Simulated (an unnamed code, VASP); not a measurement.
# NiTe2: VASP beside the unnamed code, part 2 of 2

One calculation is typed for both programs; each brings its own data sets. How far apart do they land? The structure shown is the start of the unnamed-code relaxation below; VASP solves that cell, so the two are compared at the walk's first step.

VASP 6.6.1 and the unnamed code.

So far. Step 4 (Side by side): The forces differ by 8.2 meV/Å r.m.s., which is 1.0 % of the r.m.s. force of 0.840 eV/Å (both taken over all components). With vacuum in the cell, a pressure given here is an average over mostly empty space and none of the material.

### Step 6. VASP: single point, LDA, start cell, pair 2

Level of this step: LDA, no spin polarisation; plane waves and PAW (Ni, Te) (VASP).

The same cell, functional (in two slightly different forms), mesh and smearing now go to VASP, with its own data sets.

INCAR reads:

```
SYSTEM = NiTe2
PREC = Accurate
ENCUT = 520
EDIFF = 1E-06
NELM = 120
ISMEAR = 1
SIGMA = 0.15
LREAL = .FALSE.
ALGO = Normal
GGA = CA
NBANDS = 17
LASPH = .TRUE.
LORBIT = 11
LWAVE = .FALSE.
LCHARG = .FALSE.
ISIF = 2
LDIPOL = .TRUE.
IDIPOL = 3
DIPOL = 0.5 0.5 0.329
LVHAR = .TRUE.
GGA_COMPAT = .FALSE.
NELMDL = -8
KPAR = 2
```

POSCAR reads:

```
NiTe2
1.0
    3.6437580000      0.0000000000      0.0000000000
   -1.8218790000      3.1555870000      0.0000000000
    0.0000000000      0.0000000000     30.4240000000
Ni Te
1 2
Direct
    0.0000000000      0.0000000000      0.3286878780
    0.3333333861      0.6666667723      0.3738652708
    0.6666666139      0.3333332277      0.2835104851
```

KPOINTS reads:

```
Automatic mesh
0
Gamma
15 15 1
0 0 0
```

PAW data sets: Ni and Te (LDA family, release 64).

Run with:

```console
$ mpirun -np 2 vasp_std
```

Some long numbers in the logs are rounded to 6 decimals here.

The program printed:

```text
[... set-up lines as in an earlier step ...]
 entering main loop
       N       E                     dE             d eps       ncg     rms          rms(c)
DAV:   1     0.140175300634E+03    0.14018E+03   -0.68908E+03   918   0.909E+02
DAV:   2    -0.249237199139E+01   -0.14267E+03   -0.13754E+03  1234   0.205E+02
DAV:   3    -0.153407822361E+02   -0.12848E+02   -0.12725E+02  1153   0.675E+01
DAV:   4    -0.157490757758E+02   -0.40829E+00   -0.40615E+00  1408   0.129E+01
[...]
DAV:  25    -0.145433727025E+02   -0.40801E-05   -0.95916E-08   890   0.280E-03    0.159E-03
DAV:  26    -0.145433743987E+02   -0.16962E-05   -0.63754E-08   839   0.244E-03    0.819E-04
DAV:  27    -0.145433750851E+02   -0.68641E-06   -0.17870E-08   967   0.228E-03
   1 F= -.14543375E+02 E0= -.14542812E+02  d E =-.168978E-02
```

From OUTCAR (step 6):

```text
  Total        0.0319527      0.0319527      0.0201763      0.0000000     -0.0000000      0.0000000
  in kB        0.1463429      0.1463429      0.0924072      0.0000000     -0.0000000      0.0000000
  external PRESSURE =       0.1283643 kB  Pullay stress =       0.0000000 kB

 POSITION                                       TOTAL-FORCE (eV/Angst)
 -----------------------------------------------------------------------------------
      0.00000      0.00000     10.00000         0.000000     -0.000000     -0.000000
     -0.00000      2.10373     11.37448        -0.000000     -0.000000      0.008660
      1.82188      1.05186      8.62552         0.000000      0.000000     -0.008660
 -----------------------------------------------------------------------------------
    total drift:                                0.000000      0.000000      0.000173

  FREE ENERGIE OF THE ION-ELECTRON SYSTEM (eV)
  ---------------------------------------------------
  free  energy   TOTEN  =       -14.5433750851 eV

  energy  without entropy=      -14.5416853016  energy(sigma->0) =      -14.54281182

[... 3 further parts left out ...]
[key lines of the parts left out:]
E-fermi :  -2.2483
```

The run ends at a pressure of 0.01 GPa, with forces up to 0.0087 eV/Å.

### Step 7. Comparison

What differs besides the data sets and the points named for the pairs above, as far as they apply: the data sets hold 50 valence electrons in the unnamed code (on its default PAW (the set named soft_2) files) and 22 in VASP; the cutoff is 420 eV in the unnamed code and 520 eV in VASP. Total energies have different zeros and are not compared.

At this near-relaxed geometry the largest component of a force difference is 10 meV/Å. With vacuum in the cell, a pressure given here is an average over mostly empty space and none of the material.

### Step 8. The unnamed code: relaxation, LDA

The two programs are compared at the cell with which this relaxation starts, whose forces are those of its first step.

The structure compared here is the start of the unnamed-code relaxation; VASP solves that cell, so the two are compared at the walk's first step.

input.yaml reads:

```yaml
crystal:
  lattice:
    - [3.5685384237, 0.0, 0.0]
    - [-1.7842692119, 3.0904449293, 0.0]
    - [0.0, 0.0, 30.424]
  atoms:
    - { symbol: Ni, position: [0.0, 0.0, 0.328687878] }
    - { symbol: Te, position: [0.3333333333, 0.6666666667, 0.3763172686] }
    - { symbol: Te, position: [0.6666666667, 0.3333333333, 0.2810584874] }
  periodic: [true, true, false]
kpoints:
  mp_grid: { grid: [15, 15, 1] }
hamiltonian:
  xc: lda
scf:
  occupations: { method: gaussian, width: 0.1 }
output:
  forces: true
  stress: true
  eigenvalues: true
relax:
  adjacent_minimum: "off"
  f_tol: 0.005
  max_steps: 80
  cell: { stress_2d_tol: 0.02 }
```

Run with:

```console
$ dft run input.yaml --threads 8 --pin off --max-ram 14336MiB --backend cpu --events-out ev --progress --plain --runs-dir out
```

The program printed:

```text
[...]
Crystal: 3 atoms, lattice volume = 335.527 Å³
Basis set: ecut = 420 eV, 6455 PW (Γ)
Bands: 30, of which v1, the nominal top of the filled ones, is band 25 counted from 1 (24 counted from 0)
Symmetry: 12 space group operations
[...]
k-points: 27 of 225
[...]
° read free of the cell's end (the report's vacuum.weakly_bound_levels)
--- Relaxed structure (7 steps of the walk, 6 accepted, 1 SCFs on fresh bases) ---
[...]
cell:  # Å, volume = 349.8212 Å³
    - [3.643758, 2.947588070551896e-11, 0]
    - [-1.821879, 3.155587, 0]
    - [0, 0, 30.424]
  atoms:
    - { symbol: Ni, position: [0, 0, 0.328687878] }
    - { symbol: Te, position: [0.333333, 0.666667, 0.373865] }
    - { symbol: Te, position: [0.666667, 0.333333, 0.283510] }
[key lines of the parts left out:]
SCF converged after 9 iterations
Free energy (F): -19428.115663 eV
Fermi energy:    -4.718044 eV
P = ½ c Tr σ = 0.0057 N/m
```

Run time: 21 s. Hardware: 8 threads of Arm Neoverse V2, shared host.

### Step 9. VASP: single point, LDA, start cell, pair 3

The same cell, functional (in two slightly different forms), mesh and smearing now go to VASP, with its own data sets.

Changes to INCAR since step 6:

```diff
@@ -5,4 +5,4 @@
 NELM = 120
-ISMEAR = 1
-SIGMA = 0.15
+ISMEAR = 0
+SIGMA = 0.1
 LREAL = .FALSE.
```

POSCAR reads:

```
NiTe2
1.0
    3.5685380000      0.0000000000      0.0000000000
   -1.7842690000      3.0904450000      0.0000000000
    0.0000000000      0.0000000000     30.4240000000
Ni Te
1 2
Direct
    0.0000000000      0.0000000000      0.3286878780
    0.3333333873      0.6666667745      0.3763172824
    0.6666666127      0.3333332255      0.2810584736
```

KPOINTS is that of step 6.

Run with:

```console
$ mpirun -np 2 vasp_std
```

The program printed:

```text
[... set-up lines as in an earlier step ...]
 entering main loop
       N       E                     dE             d eps       ncg     rms          rms(c)
DAV:   1     0.139458546198E+03    0.13946E+03   -0.68678E+03   918   0.909E+02
DAV:   2    -0.223063435072E+01   -0.14169E+03   -0.13484E+03  1179   0.208E+02
DAV:   3    -0.152351858214E+02   -0.13005E+02   -0.12844E+02  1169   0.693E+01
DAV:   4    -0.156799629611E+02   -0.44478E+00   -0.44410E+00  1443   0.133E+01
[...]
DAV:  25    -0.145266884183E+02   -0.37353E-05   -0.90888E-08   826   0.325E-03    0.156E-03
DAV:  26    -0.145266903439E+02   -0.19257E-05   -0.73390E-08   838   0.283E-03    0.608E-04
DAV:  27    -0.145266906981E+02   -0.35419E-06   -0.80646E-09   934   0.747E-04
   1 F= -.14526691E+02 E0= -.14522058E+02  d E =-.926624E-02
```

OUTCAR, selected parts (step 9):

```text
  Total        0.1847789      0.1847789     -0.4676212      0.0000000     -0.0000000      0.0000000
  in kB        0.8823385      0.8823387     -2.2329403      0.0000000     -0.0000000      0.0000000
  external PRESSURE =      -0.1560877 kB  Pullay stress =       0.0000000 kB

 POSITION                                       TOTAL-FORCE (eV/Angst)
 -----------------------------------------------------------------------------------
      0.00000      0.00000     10.00000         0.000000      0.000000      0.000000
      0.00000      2.06030     11.44908        -0.000000      0.000000     -0.161196
      1.78427      1.03015      8.55092         0.000000     -0.000000      0.161196
 -----------------------------------------------------------------------------------
    total drift:                               -0.000000      0.000000      0.000248

  FREE ENERGIE OF THE ION-ELECTRON SYSTEM (eV)
  ---------------------------------------------------
  free  energy   TOTEN  =       -14.5266906981 eV

  energy  without entropy=      -14.5174244582  energy(sigma->0) =      -14.52205758

[... 1 part as in an earlier step ...]

[... 2 further parts left out ...]
[key lines of the parts left out:]
E-fermi :  -2.1877
```

The run ends at a pressure of -0.02 GPa, with forces up to 0.16 eV/Å.

### Step 10. Side by side

What differs besides the data sets and the points named for the pairs above, as far as they apply: the data sets hold 50 valence electrons in the unnamed code (on its default PAW (the set named soft_2) files) and 22 in VASP. Total energies have different zeros and are not compared.

Forces (eV/Å; atoms numbered as in POSCAR):

```tsv
atom	unnamed code x, y, z	VASP x, y, z
Ni1	0.000, 0.000, 0.000	0.000, 0.000, 0.000
Te2	0.000, 0.000, -0.181	0.000, 0.000, -0.161
Te3	0.000, 0.000, 0.181	0.000, 0.000, 0.161
```

The forces differ by 9.3 meV/Å r.m.s., which is 12.3 % of the r.m.s. force of 0.076 eV/Å (both taken over all components). With vacuum in the cell, a pressure given here is an average over mostly empty space and none of the material.

### Step 11. Results

| Item | Value |
| --- | --- |
| r.m.s. force difference (single point, LDA, start cell, pair 1) | 0.97 % of the r.m.s. force |
| r.m.s. force difference (single point, LDA, start cell, pair 2) | 4.8 meV/Å |
| r.m.s. force difference (single point, LDA, start cell, pair 3) | 9.3 meV/Å |

The r.m.s. force difference is 9.3 meV/Å (single point, LDA, start cell, pair 3), within the 12 meV/Å picked in this series as the mark of a large difference. The data sets hold unlike numbers of valence electrons (50 in the unnamed code and 22 in VASP), so part of the differences comes from the potentials. 4 further runs of this series are not shown here. How closely two codes agree says nothing of how well the functional describes the real material.

[Lines on the potential files, build, host, timing and source positions are cut from VASP's logs without a mark.]

[Logs are printed without paths, hosts, clocks, repeated set-up lines and the standing remarks that a program may print on its own settings, such as how far it seeks lower states.]

[Hosts, paths, dates, database ids (printed as entryN), source tags and the programs' standing remarks are cut or masked in the printed files.]
